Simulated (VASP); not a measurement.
# BPt16 (a cell with a defect) in VASP: notebook

The runs below take BPt16 (a cell with a defect) through single point, with PBE.

Program: VASP 6.6.1. These are calculated values, not measurements. Logs are shortened: lines on timing, memory, paths and dates and some standing lists are left out, and cuts for length are marked.

## 1. The cell of the first run

The cell holds a defect, 17 atoms: a = 7.055 Å, b = 7.055 Å, c = 7.055 Å, α = 109.47°, β = 109.47°, γ = 109.47°.

## 2. Single point, PBE

File INCAR:

```
SYSTEM = BPt16
  ALGO = Normal
  EDIFF = 1E-6
  ENCUT = 520
  GGA = PE
  ISIF = 2
  ISMEAR = -1
  LASPH = .True.
  LCHARG = .False.
  LREAL = Auto
  LWAVE = .False.
  NBANDS = 96
  NELM = 100
  PREC = Accurate
  SIGMA = 1.0
```

File KPOINTS:

```
k-points
0
Gamma
  3 3 3
  0 0 0
```

File POSCAR:

```
BPt16
1.0
   -4.0729267900      4.0729267900      4.0729267900
    4.0729267900     -4.0729267900      4.0729267900
    4.0729267900      4.0729267900     -4.0729267900
Pt B
16 1
Direct
    0.0000223427     -0.0000827415     -0.0002811246
    0.0001451045      0.2498726475      0.7497230266
   -0.0000282352      0.4999738775      0.4997391569
    0.0001464549      0.7499335631      0.2497395736
    0.2500678388     -0.0000703425      0.7496190473
    0.2374708778      0.2374160032      0.4994846716
    0.2376494963      0.5000536727      0.2373263871
    0.2500281867      0.7498693587     -0.0004280705
    0.5001429206      0.0000508234      0.4996965585
    0.5000097240      0.2374862230      0.2371046792
    0.4999861537      0.4998559034     -0.0003561321
    0.5000343991      0.7623149544      0.7620560496
    0.7500062381     -0.0001045931      0.2496220906
    0.7500274759      0.2498517780     -0.0003960297
    0.7625662478      0.4999279646      0.7623182689
    0.7625171431      0.7623862790      0.4995734284
    0.5001824499      0.4998942051      0.4997028194
```

Potentials or basis: VASP PAW PBE potentials, release 64 (Pt, B).

Started as:

```
$ cat potpaw_PBE.64/Pt/POTCAR potpaw_PBE.64/B/POTCAR > POTCAR
$ mpirun -np 1 vasp_std > vasp.out
```

OUTCAR:

```text
SYSTEM = BPt16
   EDIFF = 1E-6
   ENCUT = 520
   GGA = PE
   ISIF = 2
   ISMEAR = -1
   LASPH = .True.
   LREAL = Auto
   NELM = 100
   PREC = Accurate

 ion  position               nearest neighbor table
   1  0.000  1.000  1.000-  13 2.88  14 2.88   2 2.88   4 2.88   8 2.88   6 2.88   5 2.88  12 2.88
                            10 2.88  15 2.88   7 2.88  16 2.88
   2  0.000  0.250  0.750-  16 2.81   6 2.81   7 2.81  15 2.81  11 2.88   5 2.88   1 2.88   8 2.88
                            14 2.88   9 2.88   3 2.88  13 2.88
   3  1.000  0.500  0.500-   8 2.88   5 2.88   4 2.88  13 2.88   2 2.88  14 2.88  16 2.88  10 2.88
                            15 2.88   6 2.88  12 2.88   7 2.88
   4  0.000  0.750  0.250-   7 2.81  15 2.81  16 2.81   6 2.81   5 2.88   3 2.88   9 2.88   1 2.88
                             8 2.88  14 2.88  13 2.88  11 2.88
   5  0.250  1.000  0.750-  10 2.81  16 2.81  12 2.81   6 2.81   2 2.88   4 2.88  11 2.88   3 2.88
                            14 2.88   9 2.88   8 2.88   1 2.88
   6  0.237  0.237  0.499-  17 2.14  13 2.81   4 2.81   2 2.81   5 2.81   1 2.88   9 2.88   3 2.88
                            11 2.88   7 3.02  12 3.02  10 3.02  15 3.02
   7  0.238  0.500  0.237-  17 2.14   4 2.81   8 2.81   2 2.81  14 2.81   9 2.88  11 2.88   3 2.88
                             1 2.88  12 3.02   6 3.02  16 3.02  10 3.02
   8  0.250  0.750  1.000-  15 2.81  12 2.81   7 2.81  10 2.81   3 2.88  11 2.88  13 2.88   2 2.88
                             5 2.88   4 2.88   1 2.88   9 2.88
   9  0.500  0.000  0.500-  14 2.88  13 2.88   4 2.88   5 2.88   2 2.88   8 2.88  15 2.88   7 2.88
                            10 2.88  16 2.88   6 2.88  12 2.88
  10  0.500  0.237  0.237-  17 2.14   5 2.81  14 2.81  13 2.81   8 2.81  11 2.88   3 2.88   1 2.88
                             9 2.88  16 3.02   6 3.02   7 3.02  15 3.03
  11  0.500  0.500  1.000-   2 2.88   5 2.88   8 2.88  13 2.88  14 2.88  10 2.88   4 2.88  15 2.88
                            16 2.88   7 2.88  12 2.88   6 2.88
  12  0.500  0.762  0.762-  17 2.14   8 2.81  14 2.81  13 2.81   5 2.81   1 2.88  11 2.88   3 2.88
                             9 2.88   7 3.02   6 3.02  15 3.02  16 3.02
  13  0.750  1.000  0.250-   6 2.81  16 2.81  12 2.81  10 2.81   1 2.88   9 2.88  14 2.88   8 2.88
                            11 2.88   3 2.88   2 2.88   4 2.88
  14  0.750  0.250  1.000-  15 2.81  10 2.81  12 2.81   7 2.81   9 2.88   1 2.88   5 2.88  13 2.88
                             2 2.88  11 2.88   4 2.88   3 2.88
  15  0.763  0.500  0.762-  17 2.14  14 2.81   4 2.81   8 2.81   2 2.81   9 2.88  11 2.88   3 2.88
                             1 2.88  12 3.02   6 3.02  16 3.03  10 3.03
  16  0.763  0.762  0.500-  17 2.14  13 2.81   4 2.81   2 2.81   5 2.81   3 2.88  11 2.88   9 2.88
                             1 2.88   7 3.02  10 3.02  12 3.02  15 3.03
  17  0.500  0.500  0.500-  10 2.14  12 2.14  16 2.14  15 2.14   6 2.14   7 2.14

  LATTYP: Found a body centered cubic cell.
 ALAT       =     8.1458535800

  Lattice vectors:

 A1 = (  -4.0729267900,   4.0729267900,   4.0729267900)
 A2 = (   4.0729267900,  -4.0729267900,   4.0729267900)
 A3 = (   4.0729267900,   4.0729267900,  -4.0729267900)

Analysis of symmetry for initial positions (statically):
=====================================================================
[... 163 lines left out ...]
     AMIX_MAG =   1.60;   BMIX_MAG =  1.00
  volume/ion in A,a.u.               =      15.90       107.28
  Fermi-wavevector in a.u.,A,eV,Ry     =   1.383176  2.613824 26.030336  1.913176
  Thomas-Fermi vector in A             =   2.507798
   LORBIT       =      0    0 simple, 1 ext, 2 COOP (PROOUT), +10 PAW based schemes
   GGA     = PE    functional components
   LHFCALC =     F    Hartree Fock is set to
   AEXX    =    0.0000 exact exchange contribution
   IVDW    =     0    specifies the selected vdW correction
   LEPSILON=     F    determine dielectric tensor
   LRPA    =     F    only Hartree local field effects (RPA)
 non-spin polarized calculation
  energy-cutoff  :      520.00
  volume of cell :      270.26
 maximum number of plane-waves:      7296
 NGX is ok and might be reduce to    54
   NGX = 27   NGY = 27   NGZ = 27

 number of electron     162.9999989 magnetization

 Free energy of the ion-electron system (eV)
  ---------------------------------------------------
  ext. energy  EPLUGINS =         0.00000000
  ---------------------------------------------------
  free energy    TOTEN  =      -129.13344712 eV

  energy without entropy =      -86.37263618  energy(sigma->0) =     -107.75304165

 E-fermi :  10.3654     XC(G=0): -12.9438

 val. band max:       10.3383699837   @ k =   0.0000   0.0000   0.0000
 cond. band min:      10.4731517100   @ k =   0.3333   0.3333  -0.3333
 fundamental gap:      0.1347817263
 Fermi energy:        10.3653796945

 k-point     1 :       0.0000    0.0000    0.0000
  band No.  band energies     occupation
      1      -0.5944      1.99997
      2       1.6215      1.99968
      3       3.4410      1.99803
      4       3.4413      1.99803
      5       3.4415      1.99803
      6       3.5864      1.99773
[... 1333 lines left out ...]
     92      13.1850      0.11255
     93      13.1852      0.11252
 [bands above 93 left out]

------------------------ aborting loop because EDIFF is reached ----------------------------------------

  FORCE on cell =-STRESS in cart. coord.  units (eV):
  Direction    XX          YY          ZZ          XY          YZ          ZX
  --------------------------------------------------------------------------------------
  -------------------------------------------------------------------------------------
  Total        8.8649699      8.8776163      8.8514748     -0.0049366      0.0024776      0.0090439
  in kB       52.5542743     52.6292464     52.4742713     -0.0292654      0.0146879      0.0536149
  external PRESSURE =      52.5525973 kB  Pullay stress =       0.0000000 kB

 VOLUME and BASIS-vectors are now :
 -----------------------------------------------------------------------------
  energy-cutoff  :      520.00
  volume of cell :      270.26
      direct lattice vectors                 reciprocal lattice vectors
    -4.072926790  4.072926790  4.072926790     0.000000000  0.122761843  0.122761843
     4.072926790 -4.072926790  4.072926790     0.122761843  0.000000000  0.122761843
     4.072926790  4.072926790 -4.072926790     0.122761843  0.122761843  0.000000000

 POSITION                                       TOTAL-FORCE (eV/Angst)
 -----------------------------------------------------------------------------------
      8.14428     -0.00072      0.00090        -0.004991     -0.002411      0.002893
      4.07069      2.03645     -2.03526         0.004031     -0.003065     -0.000274
     -0.00105      4.07186      4.07377        -0.004900     -0.000389     -0.000029
      4.07100     -2.03666      2.03785         0.000481     -0.002228     -0.001008
      6.10728     -0.00099      2.03800        -0.000087      0.002110     -0.000375
      2.03414      2.03459     -0.10019         0.003507      0.003775     -0.026193
[... 9 lines left out ...]
      2.03419      2.03526      4.17609         0.002885      0.002226      0.021994
      2.03408      2.03643      2.03799         0.001079     -0.000610      0.000319
 -----------------------------------------------------------------------------------
    total drift:                               -0.007469     -0.001447      0.001716

  FREE ENERGIE OF THE ION-ELECTRON SYSTEM (eV)
  ---------------------------------------------------
  free  energy   TOTEN  =      -129.1334471193 eV

  energy  without entropy=      -86.3726361811  energy(sigma->0) =     -107.75304165
```

OSZICAR:

```text
N       E                     dE             d eps       ncg     rms          rms(c)
DAV:   1     0.106451456298E+04    0.10645E+04   -0.82080E+04  2696   0.163E+03
DAV:   2    -0.756368934158E+02   -0.11402E+04   -0.10828E+04  2928   0.353E+02
DAV:   3    -0.135547808560E+03   -0.59911E+02   -0.55826E+02  3272   0.675E+01
DAV:   4    -0.137168937283E+03   -0.16211E+01   -0.16077E+01  3056   0.111E+01
DAV:   5    -0.137211480457E+03   -0.42543E-01   -0.42406E-01  3192   0.156E+00    0.497E+01
DAV:   6    -0.129675518133E+03    0.75360E+01   -0.28581E+01  3040   0.178E+01    0.265E+01
DAV:   7    -0.129603812869E+03    0.71705E-01   -0.48394E+00  2864   0.107E+01    0.134E+01
DAV:   8    -0.129377264733E+03    0.22655E+00   -0.33139E+00  2968   0.116E+01    0.713E+00
DAV:   9    -0.129137774706E+03    0.23949E+00   -0.58134E-01  2992   0.516E+00    0.743E-01
DAV:  10    -0.129136996660E+03    0.77805E-03   -0.83921E-02  2936   0.125E+00    0.506E-01
DAV:  11    -0.129133559170E+03    0.34375E-02   -0.12937E-02  2920   0.682E-01    0.168E-01
DAV:  12    -0.129133447946E+03    0.11122E-03   -0.14933E-03  2984   0.186E-01    0.905E-02
DAV:  13    -0.129133441382E+03    0.65640E-05   -0.17881E-04  2888   0.718E-02    0.246E-02
DAV:  14    -0.129133444393E+03   -0.30105E-05   -0.52219E-05  2952   0.277E-02    0.153E-02
DAV:  15    -0.129133445732E+03   -0.13397E-05   -0.22533E-05  2520   0.139E-02    0.497E-03
DAV:  16    -0.129133446466E+03   -0.73335E-06   -0.10226E-05  1488   0.462E-03    0.133E-03
DAV:  17    -0.129133447119E+03   -0.65371E-06   -0.64132E-06  1416   0.176E-03
   1 F= -.12913345E+03 E0= -.10775304E+03  d E =-.427608E+02
```

Run time: 16 min. Hardware: 1 thread of Intel Xeon Platinum 8375C at 2.90GHz (Ice Lake), shared host; peak memory 0.52 GiB.

What came out:

```yaml
Free_energy: -129.1334 eV
Pressure: 5.3 GPa
Largest_force: 0.030 eV/Å
```

Forces in eV/Å, atoms in the order of the input:
```
Pt  -0.005 -0.002  0.003
Pt   0.004 -0.003  0.000
Pt  -0.005  0.000  0.000
Pt   0.000 -0.002 -0.001
Pt   0.000  0.002  0.000
Pt   0.004  0.004 -0.026
Pt  -0.002 -0.024 -0.002
Pt   0.003  0.001 -0.001
Pt  -0.003 -0.002  0.001
Pt  -0.027  0.003 -0.003
Pt  -0.002 -0.002  0.004
Pt   0.030  0.000  0.000
Pt   0.001  0.000  0.001
Pt   0.002  0.003 -0.001
Pt  -0.003  0.020  0.003
Pt   0.003  0.002  0.022
B    0.001 -0.001  0.000
```

Levels at points of the mesh, in eV from the Fermi level:
```
           k point  band 84  band 85  band 86  band 87  band 88  band 89
(0.00, 0.00, 0.00)    -0.03     0.39     0.66     0.66     0.66     0.68
```

Caveat: the k points lie up to 0.36 Å⁻¹ apart; spin-orbit coupling is left out, which moves the levels of the heavy elements.

## 3. Single point, PBE

File INCAR:

```
PREC = Accurate
ENCUT = 520
EDIFF = 1E-7
ISMEAR = -1
SIGMA = 1.0
LREAL = Auto
LASPH = True
NELM = 100
ALGO = Normal
ISIF = 2
LWAVE = False
LCHARG = False
GGA = PE
NBANDS = 96
```

File KPOINTS:

```
Automatic mesh
0
Gamma
  3 3 3
```

File POSCAR:

```
BPt16
1.0
   -4.0729267900      4.0729267900      4.0729267900
    4.0729267900     -4.0729267900      4.0729267900
    4.0729267900      4.0729267900     -4.0729267900
Pt B
16 1
Direct
   -0.0035044823      0.0105974161      0.0102356370
   -0.0030120846      0.2484427175      0.7481293323
   -0.0034557459      0.4858191915      0.4854779135
   -0.0030206779      0.7483728918      0.2480668208
    0.2592930230      0.0109508475      0.7478505402
    0.2468987418      0.2485281598      0.4978705988
    0.2470091047      0.4981745572      0.2483512600
    0.2594928793      0.7482128104      0.0108336099
    0.4970187544     -0.0016114947      0.4981900252
    0.4965774256      0.2481877412      0.2479030565
    0.4969840128      0.4983488790     -0.0018831667
    0.4965776711      0.7482131787      0.7479434709
    0.7468855093     -0.0016394844      0.2480654704
    0.7468116067      0.2483136948     -0.0019498264
    0.7342811826      0.4858128078      0.7479863148
    0.7344547678      0.7483440428      0.4855984657
    0.9973003959      0.7484402881      0.7484620169
```

Potentials or basis: VASP PAW PBE potentials, release 64 (Pt, B).

Started as:

```
$ cat potpaw_PBE.64/Pt/POTCAR potpaw_PBE.64/B/POTCAR > POTCAR
$ mpirun -np 1 vasp_std > vasp.out
```

It took 23 min on 1 thread of Intel Xeon Platinum 8259CL at 2.50GHz (Skylake/Cascade Lake), shared host; peak memory 0.53 GiB.

It converged, with:

```
Free energy   : -129.1352 eV
Pressure      : 5.2 GPa
Largest force : 0.015 eV/Å
```

Forces in eV/Å, atoms in the order of the input:
```
Pt   0.014  0.004  0.002
Pt   0.000  0.000 -0.001
Pt  -0.013  0.002  0.001
Pt   0.001  0.000  0.000
Pt   0.000  0.005  0.006
Pt   0.000  0.006 -0.012
Pt   0.000 -0.014  0.004
Pt   0.001  0.010  0.004
Pt  -0.002 -0.008 -0.006
Pt  -0.006  0.004  0.004
Pt  -0.001 -0.007 -0.006
Pt   0.006  0.004  0.005
Pt  -0.001  0.003  0.000
Pt  -0.001  0.000  0.003
Pt   0.002  0.004 -0.008
Pt   0.001  0.000  0.002
B   -0.002 -0.013  0.001
```

Levels at points of the mesh, in eV from the Fermi level:
```csv
k point,band 83,band 84,band 85,band 86,band 87,band 88,band 89,band 90
"(0.00, 0.00, 0.00)",-0.03,-0.03,0.39,0.66,0.66,0.66,0.68,0.68
```

Caveat: the k points lie up to 0.36 Å⁻¹ apart; spin-orbit coupling is left out, which moves the levels of the heavy elements.

Checking the settings:

The output of the VASP runs behind these results holds a warning:

```
Your highest band is occupied at some k-points! Unless you are
performing a calculation for an insulator or semiconductor, without
unoccupied bands, you have included TOO FEW BANDS!! Please increase
the parameter NBANDS in file INCAR to ensure that the highest band
is unoccupied at all k-points. It is always recommended to include
a few unoccupied bands to accelerate the convergence of
molecular-dynamics runs (even for insulators or semiconductors),
since the presence of unoccupied bands improves wavefunction
prediction and helps to suppress 'band-crossings'.
```

With so few bands the highest one wasn't always empty. A run without an empty band can't tell whether further states should be occupied, and if they should, its results are off.

Each run in the table below was done again with the change shown and all else as before. The warning no longer appears.

| run | change | quantity | first run | second run |
| --- | --- | --- | --- | --- |
| BPt16, PBE, 3×3×3 mesh, EDIFF 1e-07 | NBANDS 96 → 135 | energy per atom, σ → 0 (eV) | -6.3385 | -6.3219 |
| BPt16, PBE, 3×3×3 mesh, EDIFF 1e-06 | NBANDS 96 → 135 | energy per atom, σ → 0 (eV) | -6.3384 | -6.3218 |

As far as this setting goes, the second runs' values are the better ones. The other settings and the input cells are as before, and weren't tested. What the text above works out from the first values needs another look.

All runs used VASP 6.6.1, the later ones in a build with local bug fixes that don't change this comparison. The second runs took 8.3 min to 12 min each on one core of an Intel Xeon, on a shared host.
